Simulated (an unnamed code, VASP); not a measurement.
# Cross-check of SnTe2 between VASP and the unnamed code, part 2 of 2

Wanted: the spread between two codes on one cell, functional and k mesh. The cell is taken from a series of runs on this material, whose earlier steps may have relaxed, scaled, displaced or heated it; both programs get it as it stands.

VASP 6.6.1 and the unnamed code.

So far: Set-up; VASP: zone-centre phonons, PBE, pair 1.

### Step 3. The unnamed code: zone-centre phonons, PBE, pair 1

Level of this step: the unnamed code beside VASP: Kohn-Sham DFT, plane waves, PBE (unnamed code).

The unnamed code runs on its PAW soft_1 files.

The same cell, functional, mesh and smearing now go to the unnamed code, which takes its cutoff from its data sets.

The input, input.yaml:

```yaml
crystal:
  lattice:
    - [3.7641606223, 0.0, 0.0]
    - [-1.8820803111, 3.2927865887, 0.0]
    - [0.0, 0.0, 32.41096548]
  atoms:
    - { symbol: Sn, position: [0.3347321603, 0.6694643206, 0.3085375537] }
    - { symbol: Te, position: [0.6659672532, 0.3319345064, 0.3751107368] }
    - { symbol: Te, position: [0.6659672532, 0.3319345064, 0.2419643705] }
  periodic: [true, true, false]
kpoints:
  mp_grid: { grid: [12, 12, 1] }
hamiltonian:
  xc: pbe
  pseudopotentials: { kind: paw, paw: { folder: soft_1 } }
scf:
  occupations: { method: methfessel_paxton, width: 0.2 }
output:
  eigenvalues: true
phonons:
  method: dfpt
```

Started as:

```sh
$ dft run input.yaml --threads 4 --pin off --max-ram 16384MiB --backend cpu --events-out ev --progress --plain --runs-dir out
```

Numbers of over 12 decimals in the logs are rounded to 6 here.

Output:

```text
Warning: crystal.symmetry: narrowed to the stabiliser of the run's FFT grids — unitary ops 4 → 2. A phonons.method: dfpt run fills in the rows of the dynamical matrix that it does not solve by its symmetry operations, which is exact only for operations that map its FFT grids onto themselves: filled in by any other, the frequencies could depend on the order in which like atoms are typed, or, by more than the grids' own error, on where the crystal sits among the grids' points. Excluded: 2 operations. The run can therefore solve more perturbations, solve them on more k-points, or both, and cost more. [rest of the remark cut]
Engine: dft, aarch64-unknown-linux-gnu
Pseudopotentials: kind: paw
Pseudopotential: Sn, paw, valence charge 14, recommended cutoff 420 eV (normal), soft_1/Sn.paw
Pseudopotential: Te, paw, valence charge 16, recommended cutoff 420 eV (normal), soft_1/Te.paw
Functional definition: PBE
  parameter kappa = 0.804
  parameter beta = 0.066725
  exchange = pbe_x(kappa = kappa, mu = beta*pi^2/3)
  correlation = pbe_c(beta = beta)
Crystal: 3 atoms, lattice volume = 401.720 Å³
Basis set: ecut = 420 eV, 7869 PW (Γ), exchange–correlation on 54×54×450 points (8 copies of the dense FFT grid, shifted against one another)
Bands: 28, of which v1, the nominal top of the filled ones, is band 23 counted from 1 (22 counted from 0)
Symmetry: 4 space group operations
k-points: 43 of 144 (irreducible under 2 space group operations, time reversal used)
Non-local potential: Sn, projectors of the file, l = 0: 2, l = 1: 2, l = 2: 2, l = 3: 1
Non-local potential: Te, projectors of the file, l = 0: 2, l = 1: 2, l = 2: 2, l = 3: 1
PAW form: soft (Blöchl's): semilocal exchange-correlation on the pseudo side does not see the compensation charge
PAW one-centre angular grid: Sn, 590 points (default); XC on 64 Gauss nodes
PAW one-centre angular grid: Te, 590 points (default); XC on 64 Gauss nodes
Initial density: superposition of atomic densities (neutral atoms: chi_scale 0, normalization atom)
Initial wavefunctions: pseudopotential atomic-orbital guess
Functional: x = pbe(κ = 0.804, μ = 0.219515), c = pbe(β = 0.066725)
iter 1 solved again at ethr=4.42e-4 eV; its pass at ethr=3.10e-3 eV (dr2=2.03e-1 eV) is discarded
SCF iter   1: F=—  HF=-19984.116538 eV  |F-HF|=—  |Δ(HF+E_count)|=         —  Δρ=5.99e-3  dr2=2.11e-1  ethr=4.42e-4  ⟨swp⟩=1.9  Hψ=10195  notcnv=0
preconditioner: auto → LDOS  [metal: Δε(μ)=0.029 eV  Ē_g=8.081 eV  σ=0.200 eV  W_gap=0.12  n_scr=18 (ndim 8)  ℏωp=7.4 eV  f_vac=0.734  D(μ)=1.92/eV (n_scr^D=8)  β→1.0]
SCF iter   2: F=—  HF=-19984.069717 eV  |F-HF|=—  |Δ(HF+E_count)|=   4.68e-2  S|Δr|=    0.00e0  Δρ=2.18e-3  dr2=2.26e-2  ethr=4.42e-4  ⟨swp⟩=3.3  Hψ=2563  notcnv=0
SCF iter   3: F=—  HF=-19984.070486 eV  |F-HF|=—  |Δ(HF+E_count)|=   7.69e-4  S|Δr|=    0.00e0  Δρ=1.03e-3  dr2=1.20e-2  ethr=4.91e-5  ⟨swp⟩=3.2  Hψ=2869  notcnv=0  defer=2
SCF iter   4: F=—  HF=-19984.068017 eV  |F-HF|=—  |Δ(HF+E_count)|=   2.47e-3  S|Δr|=    0.00e0  Δρ=3.79e-4  dr2=7.78e-4  ethr=2.61e-5  ⟨swp⟩=3.2  Hψ=2148  notcnv=0  defer=3
SCF iter   5: F=—  HF=-19984.067732 eV  |F-HF|=—  |Δ(HF+E_count)|=   2.84e-4  S|Δr|=    0.00e0  Δρ=6.70e-5  dr2=7.16e-5  ethr=1.69e-6  ⟨swp⟩=3.1  Hψ=2634  notcnv=0  defer=3
SCF iter   6: F=—  HF=-19984.067725 eV  |F-HF|=—  |Δ(HF+E_count)|=   7.24e-6  S|Δr|=    0.00e0  Δρ=1.63e-5  dr2=2.31e-6  ethr=1.56e-7  ⟨swp⟩=3.2  Hψ=1889  notcnv=0  defer=3
SCF iter   7: F=—  HF=-19984.067716 eV  |F-HF|=—  |Δ(HF+E_count)|=   8.68e-6  S|Δr|=    0.00e0  Δρ=5.52e-6  dr2=1.08e-7  ethr=5.03e-9  ⟨swp⟩=3.4  Hψ=2686  notcnv=0  defer=3
SCF iter   8: F=—  HF=-19984.067716 eV  |F-HF|=—  |Δ(HF+E_count)|=   4.56e-9  S|Δr|=    0.00e0  Δρ=1.10e-6  dr2=5.45e-9  ethr=2.34e-10  ⟨swp⟩=3.0  Hψ=2510  notcnv=0  defer=3
SCF iter   9: F=—  HF=-19984.067716 eV  |F-HF|=—  |Δ(HF+E_count)|=   8.07e-9  S|Δr|=    0.00e0  Δρ=1.78e-7  dr2=7.46e-11  ethr=1.18e-11  ⟨swp⟩=4.0  Hψ=2935  notcnv=0  defer=3
SCF iter  10: F=-19984.067716 eV  HF=-19984.067716 eV  |F-HF|=1.89e-10  |Δ(HF+E_count)|=   2.99e-9  S|Δr|=    0.00e0  Δρ=4.37e-8  dr2=6.35e-12  ethr=1.00e-12  ⟨swp⟩=16.7  Hψ=9577  notcnv=0
SCF 1 converged in 10 iterations: F = -19984.067716 eV  dr2 = 6.35e-12
  greatest PAW one-centre occupation: 0.998 electrons in one spin orbital (limit 2), on the Te atom at site 2 (counted from 0), in its partial waves of l = 2
DFPT response loops at Γ: preconditioner auto → none (partly filled bands, converged f_vac=0.737); β = 0.50; Broyden in place of MSR1
SCF converged after 10 iterations
Stability not checked: this state was not tested for a lower state beside it, because cold or Methfessel-Paxton smearing, or corrected tetrahedra, fill the levels in a way that the test cannot read (fill_not_monotonic; see scf.lower_state_search)
Free energy (F): -19984.067716 eV
Harris-Foulkes:  -19984.067716 eV  (|F-HF|=1.89e-10)
Internal energy: -19984.070822 eV  (E = F + TS)
E sigma→0 (E₀):  -19984.068493 eV
Entropy (-TS):   0.003105 eV (1.035 meV/atom)
Fermi energy:    -5.002759 eV
Step filling:    the computed levels leave a gap of 0.0231 eV = 0.1 smearing widths at the electron count; against every level under it full and every level over it empty, smearing changes F+E_penalty+E_count by +0.435 meV and its σ→0 estimate by -0.342 meV
--- Per-component energies (eV) ---
  E_band       = -1249.082959
  E_kinetic    = 509.293131
  E_local      = -96145.975888  (includes V_loc(G=0)·N_el)
  E_nonlocal   = 275.084537
  E_hartree    = 47752.494032
  E_xc         = -369.666662
  E_vxc        = -282.346570  (∫ρ·V_xc dr)
  E_paw        = -13708.789476  (= ΣΔE_a)
  E_vpaw       = -1110.126875  (= ΣTr[D̂ρ^β])
  E_aug_tail   = 0.000469  (compensation charges beyond the density's cutoff)
  E_ewald      = 41703.489035
  E_smearing   = 0.003105  (= −TS)
  E_closure    = -0.000000  (closes the sum)
  Σ components = -19984.067716   (vs F -19984.067716, Δ=0.00e0)
--- Band table (eV; the first three rows and the last of 43) ---
  k-point 0: bands = [... 19 lower, -4.4345, -4.3351, -4.2384, -3.8563, -3.7864, -1.0394 (-1.0396°), -0.7907 (-0.7907°), -0.7246, ... 1 higher]
  k-point 1: bands = [... 19 lower, -5.2922, -4.4533, -4.4170, -3.9832, -3.8902, -1.2585 (-1.2585°), -0.8007 (-0.8012°), -0.6355, ... 1 higher]
  k-point 2: bands = [... 19 lower, -6.5145, -5.6121, -4.8284, -4.1507, -3.9457, -2.0669, -0.5390 (-0.5389°), -0.4708, ... 1 higher]
  k-point 42: bands = [... 19 lower, -8.2152, -8.1194, -6.7130, -5.9300, -5.2228, -3.3492, -1.2155, -1.0447, ... 1 higher]
  ° read free of the cell's end (the report's vacuum.weakly_bound_levels)
--- Phonons (Γ-DFPT): 9 representative perturbations + reference, on 43 of 144 k-points (Σ response iterations 34) ---
  ASR residual: 2.206e-4 → 0.000e0 eV/Å²; symmetrization residual: 6.780e-5 eV/Å²
  The last average, over the group as it would stand without the narrowing to the FFT grids, took up to 2.134e-5 eV/Å² of the zone centre's force constants
  ASR residual per site (eV/Å²): 2.21e-4 7.12e-5 6.29e-5
  Γ frequencies (cm⁻¹): 0.00 0.00 0.00 53.54 54.25 84.65 85.10 106.60 108.30
  non-analytic LO–TO correction: not included (Born effective charges unavailable; polar crystals: no LO–TO splitting at Γ)
```

Elapsed: 2.4 min, on 4 threads of Arm Neoverse V1, shared host; peak memory 1.9 GiB.

Reading the cycles: dr2 is the Hartree energy of the density residual (eV), the measure of convergence; HF is the Harris–Foulkes estimate of the energy, which meets the free energy F at convergence.

### Step 4. Side by side

Known differences besides the potentials themselves: the unnamed code cuts the interaction across the vacuum, VASP repeats the sheet with a dipole correction (LDIPOL); the data sets hold 46 valence electrons in the unnamed code (on its PAW soft_1 files) and 26 in VASP; the cutoff is 420 eV in the unnamed code and 500 eV in VASP. Total energies have different zeros and are not compared.

Both answers:

```
                              quantity  unnamed  VASP  difference
frequency 1 of the sorted lists (cm⁻¹)     0.0  -59.6       +59.6
```

That frequency is where the two lists differ most. Here are all the zone-centre modes by rising frequency (cm⁻¹; imaginary ones negative). Three are rigid translations and should lie at zero:

```
program                                                  modes
 unnamed   0.0, 0.0, 0.0, 53.5, 54.2, 84.7, 85.1, 106.6, 108.3
   VASP  -59.6, -0.1, 0.0, 53.7, 54.4, 84.9, 85.5, 99.2, 106.8
```

Not compared: the zone-centre modes one by one (VASP has an acoustic mode far from zero). Where the cell holds vacuum, a pressure given here is an average over it and none of the material.

### Step 5. VASP: zone-centre phonons, PBE, pair 2

Second derivatives magnify differences that forces hide, and they need a tight electronic threshold.

The input, INCAR:

```
SYSTEM = SnTe2
PREC = Accurate
ENCUT = 500
EDIFF = 1E-08
NELM = 120
ISMEAR = 1
SIGMA = 0.2
LREAL = .FALSE.
ALGO = Normal
GGA = PE
NBANDS = 19
LORBIT = 11
LWAVE = .FALSE.
LCHARG = .FALSE.
ISIF = 2
LDIPOL = .TRUE.
IDIPOL = 3
DIPOL = 0.5 0.5 0.309
LVHAR = .TRUE.
IBRION = 8
LASPH = .TRUE.
GGA_COMPAT = .FALSE.
NELMDL = -8
KPAR = 2
```

The input, POSCAR:

```
SnTe2
1.0
    3.8021824467      0.0000000000      0.0000000000
   -1.9010912234      3.2598587228      0.0000000000
    0.0000000000      0.0000000000     32.4109654800
Sn Te
1 2
Direct
    0.3319402351      0.6638804702      0.3085375537
    0.6673632158      0.3347264315      0.3751110418
    0.6673632158      0.3347264315      0.2419640656
```

The input, KPOINTS:

```
Automatic mesh
0
Gamma
12 12 1
0 0 0
```

Potentials, in the order of the species: Sn_d and Te (PBE family, release 64).

Started as:

```sh
$ mpirun -np 2 vasp_std
```

Output:

```text
[... set-up lines as in an earlier step ...]
 entering main loop
       N       E                     dE             d eps       ncg     rms          rms(c)
DAV:   1     0.157320505981E+03    0.15732E+03   -0.99443E+03  1978   0.972E+02
DAV:   2     0.500968560206E+01   -0.15231E+03   -0.14852E+03  2215   0.205E+02
DAV:   3    -0.933484287719E+01   -0.14345E+02   -0.14256E+02  2056   0.752E+01
DAV:   4    -0.983824216313E+01   -0.50340E+00   -0.50215E+00  2432   0.158E+01
[...]
DAV:  27    -0.979835858377E+01   -0.14448E-07    0.13342E-09  1438   0.361E-05    0.327E-05
DAV:  28    -0.979835861266E+01   -0.28889E-07    0.12296E-09  1250   0.380E-05    0.106E-05
DAV:  29    -0.979835861608E+01   -0.34156E-08    0.13351E-09  1265   0.203E-05
   1 F= -.97983586E+01 E0= -.97993857E+01  d E =0.308113E-02
 Linear response reoptimize wavefunctions to high precision
DAV:   1    -0.979835862049E+01   -0.44070E-08    0.13332E-09  1241   0.165E-05
DAV:   2    -0.979835862049E+01   -0.54570E-11    0.13470E-09  1171   0.731E-06
[...]
RMM:   7    -0.396291717928E-01    0.15435E-05    0.49889E-08  3241   0.103E-03    0.498E-04
RMM:   8    -0.396272634851E-01    0.19083E-05    0.96067E-09  3216   0.476E-04    0.869E-05
RMM:   9    -0.396272643974E-01   -0.91225E-09   -0.17230E-08  3666   0.138E-04    0.501E-05
 first order change of Fermi-energy  -0.82707E-02
 force on displaced ion       2 direction 2 :   0.000  -1.210  -0.020
 Linear response progress:
  Degree of freedom:   6/  6
       N       E                     dE             d eps       ncg     rms          rms(c)
RMM:   1    -0.112669664023E+00   -0.11267E+00   -0.21375E-02  3973   0.146E+00
RMM:   2    -0.847495849876E-01    0.27920E-01   -0.14527E-02  3336   0.559E-01    0.361E-01
RMM:   3    -0.119348827166E+00   -0.34599E-01   -0.19233E-02  3238   0.514E-01    0.743E-01
RMM:   4    -0.727201100373E-01    0.46629E-01   -0.75194E-03  3148   0.321E-01    0.641E-02
[...]
RMM:  22    -0.729351907831E-01    0.46203E-07    0.36753E-09  3131   0.115E-05    0.427E-06
RMM:  23    -0.729351699684E-01    0.20815E-07   -0.74503E-09  2920   0.510E-06    0.189E-06
RMM:  24    -0.729351699932E-01   -0.24774E-10    0.26403E-09  2548   0.421E-06    0.113E-06
 first order change of Fermi-energy   0.65677E+00
 force on displaced ion       2 direction 3 :   0.000  -0.017  -4.437
 Linear response finished
```

Parts of OUTCAR (step 5):

```text
  Total        0.2723561      0.1377477      0.0093779     -0.0000000      0.0000000      0.0000000
  in kB        1.0862353      0.5493781      0.0374018     -0.0000000      0.0000000      0.0000000
  external PRESSURE =       0.5576718 kB  Pullay stress =       0.0000000 kB

 POSITION                                       TOTAL-FORCE (eV/Angst)
 -----------------------------------------------------------------------------------
     -0.00000      2.16416     10.00000        -0.000000      0.000454      0.000000
      1.90109      1.09116     12.15771         0.000000     -0.000227      0.005229
      1.90109      1.09116      7.84229         0.000000     -0.000227     -0.005229
 -----------------------------------------------------------------------------------
    total drift:                                0.000000      0.000865      0.000091

[... 1 part as in an earlier step ...]

[... 1 further part left out ...]
```

### Step 6. The unnamed code: zone-centre phonons, PBE, pair 2

The same cell, functional, mesh and smearing now go to the unnamed code, which takes its cutoff from its data sets.

The cell is taken from a series of runs on this material, whose earlier steps may have relaxed, scaled, displaced or heated it; both programs get it as it stands.

input.yaml, the sections that differ from step 3:

```yaml
crystal:
  lattice:
    - [3.8021824467, 0.0, 0.0]
    - [-1.9010912234, 3.2598587228, 0.0]
    - [0.0, 0.0, 32.41096548]
  atoms:
    - { symbol: Sn, position: [0.3319402351, 0.6638804702, 0.3085375537] }
    - { symbol: Te, position: [0.6673632158, 0.3347264315, 0.3751110418] }
    - { symbol: Te, position: [0.6673632158, 0.3347264315, 0.2419640656] }
  periodic: [true, true, false]
# kpoints, hamiltonian, scf, output, phonons: as in step 3
```

Started as:

```sh
$ dft run input.yaml --threads 4 --pin off --max-ram 16384MiB --backend cpu --events-out ev --progress --plain --runs-dir out
```

Output:

```text
[...]
Crystal: 3 atoms, lattice volume = 401.720 Å³
Basis set: ecut = 420 eV, 7877 PW (Γ), exchange–correlation on 54×54×450 points (8 copies of the dense FFT grid, shifted against one another)
Bands: 28, of which v1, the nominal top of the filled ones, is band 23 counted from 1 (22 counted from 0)
Symmetry: 4 space group operations
[...]
k-point 42: bands = [... 19 lower, -8.2135, -8.0885, -6.7223, -5.9499, -5.2098, -3.3359, -1.2003, -1.0240, ... 1 higher]
  ° read free of the cell's end (the report's vacuum.weakly_bound_levels)
[...]
ASR residual: 2.985e-4 → 0.000e0 eV/Å²; symmetrization residual: 9.657e-5 eV/Å²
[...]
ASR residual per site (eV/Å²): 2.98e-4 4.71e-5 8.25e-5
  Γ frequencies (cm⁻¹): 0.00 0.00 0.00 53.52 54.31 84.63 85.13 106.66 108.27
[...]
[key lines of the parts left out:]
SCF converged after 10 iterations
Free energy (F): -19984.067746 eV
Fermi energy:    -5.002206 eV
```

The job ended after 2.4 min (4 threads of Arm Neoverse V1, shared host; peak memory 1.9 GiB).

### Step 7. Side by side

What differs besides the data sets and the points named for the pairs above, as far as they apply: the data sets hold 46 valence electrons in the unnamed code (on its PAW soft_1 files) and 26 in VASP. Total energies have different zeros and are not compared.

Compared:

```
                              quantity  unnamed  VASP  difference
frequency 1 of the sorted lists (cm⁻¹)     0.0  -59.5       +59.5
```

That frequency is where the two lists differ most. Here are all the zone-centre modes by rising frequency (cm⁻¹; imaginary ones negative). Three are rigid translations and should lie at zero:

```
program                                                  modes
 unnamed   0.0, 0.0, 0.0, 53.5, 54.3, 84.6, 85.1, 106.7, 108.3
   VASP  -59.5, -0.3, 0.0, 53.6, 54.5, 84.8, 85.8, 99.1, 106.9
```

Not compared: the zone-centre modes one by one (VASP has an acoustic mode far from zero). Where the cell holds vacuum, a pressure given here is an average over it and none of the material.

### Step 8. Results

```yaml
difference_in_frequency_1_of_the_sorted_lists_zone_centre_phonons_pbe_pair_1: 60 cm⁻¹
difference_in_frequency_1_of_the_sorted_lists_zone_centre_phonons_pbe_pair_2: 60 cm⁻¹
```

What this shows: The difference in frequency 1 of the sorted lists is 60 cm⁻¹ (zone-centre phonons, PBE, pair 1). The data sets hold unlike numbers of valence electrons (46 in the unnamed code and 26 in VASP), so part of the differences may come from the potentials. What causes the difference of the zone-centre phonons, PBE, pair 1 pair stays open here. What causes the difference of the zone-centre phonons, PBE, pair 2 pair stays open here. How closely two codes agree says nothing of how well the functional describes the real material.

### Going back: the dipole correction in a response run

The input of VASP's phonon run in step 5 combines linear response (IBRION = 8) with the dipole correction (LDIPOL). VASP doesn't warn of that, but in this version the combination can spoil the modes that move atoms along the normal. The modes show it: a free slab can be moved in any direction at no cost, so three of them must be zero, yet only two lie within 10 cm⁻¹ of zero.

The rerun leaves the dipole correction out. Changes to INCAR:

```diff
-LDIPOL = .TRUE.
-IDIPOL = 3
-DIPOL = 0.5 0.5 0.309
-LVHAR = .TRUE.
-KPAR = 2
+KPAR = 16
```

KPAR shares the k points among the ranks. The runs side by side:

| run | LDIPOL |
| --- | --- |
| first run | on |
| rerun | off |
| finite displacements | on |

The modes in cm⁻¹, with imaginary ones negative and each column sorted, so that a row need not be the same vibration throughout:

| no. | first run | rerun | finite displacements | unnamed code, unchanged |
| --- | --- | --- | --- | --- |
| 1 | -59.5 | -0.3 | -0.2 | 0.0 |
| 2 | -0.3 | -0.3 | -0.2 | 0.0 |
| 3 | 0.0 | 0.0 | 0.0 | 0.0 |
| 4 | 53.6 | 53.6 | 53.6 | 53.5 |
| 5 | 54.5 | 54.5 | 54.4 | 54.3 |
| 6 | 84.8 | 84.8 | 84.8 | 84.6 |
| 7 | 85.8 | 85.8 | 85.6 | 85.1 |
| 8 | 99.1 | 106.9 | 106.7 | 106.7 |
| 9 | 106.9 | 109.1 | 109.1 | 108.3 |

Finite displacements (IBRION = 6) are an independent check, and do work with the dipole correction. Row by row, the rerun and that check differ by at most 0.3 cm⁻¹. The first run was on 2 MPI ranks of AMD EPYC 7R43 (Zen 3), shared host. The new runs used another build of VASP 6.6.1, on 16 MPI ranks of AMD EPYC (Zen 5) in a virtual machine, shared host.

Other runs of this study shared this setting, and were rerun too (modes are numbered from the lowest):

| run | quantity | first | rerun |
| --- | --- | --- | --- |
| PBE phonon run, first cell vector 3.764 Å | mode 1 (cm⁻¹) | -59.6 | -0.2 |
|  | mode 8 (cm⁻¹) | 99.2 | 106.8 |

Row by row, the first run and the rerun differ most at no. 1 (-59.5 against -0.3 cm⁻¹) and no. 8 (99.1 against 106.9 cm⁻¹). Row by row, the rerun and the unnamed code differ by at most 0.8 cm⁻¹. The new values replace the first ones. The other numbers above are still those of the first settings.

[Lines on the potential files, build, host, timing and source positions are cut from VASP's logs without a mark.]

[Logs are printed without paths, hosts, clocks, repeated set-up lines and the standing remarks that a program may print on its own settings, such as how far it seeks lower states.]

[Hosts, paths, dates, database ids (printed as entryN), source tags and the programs' standing remarks are cut or masked in the printed files.]

[VASP runs that did not converge can be left out without a line of their own.]
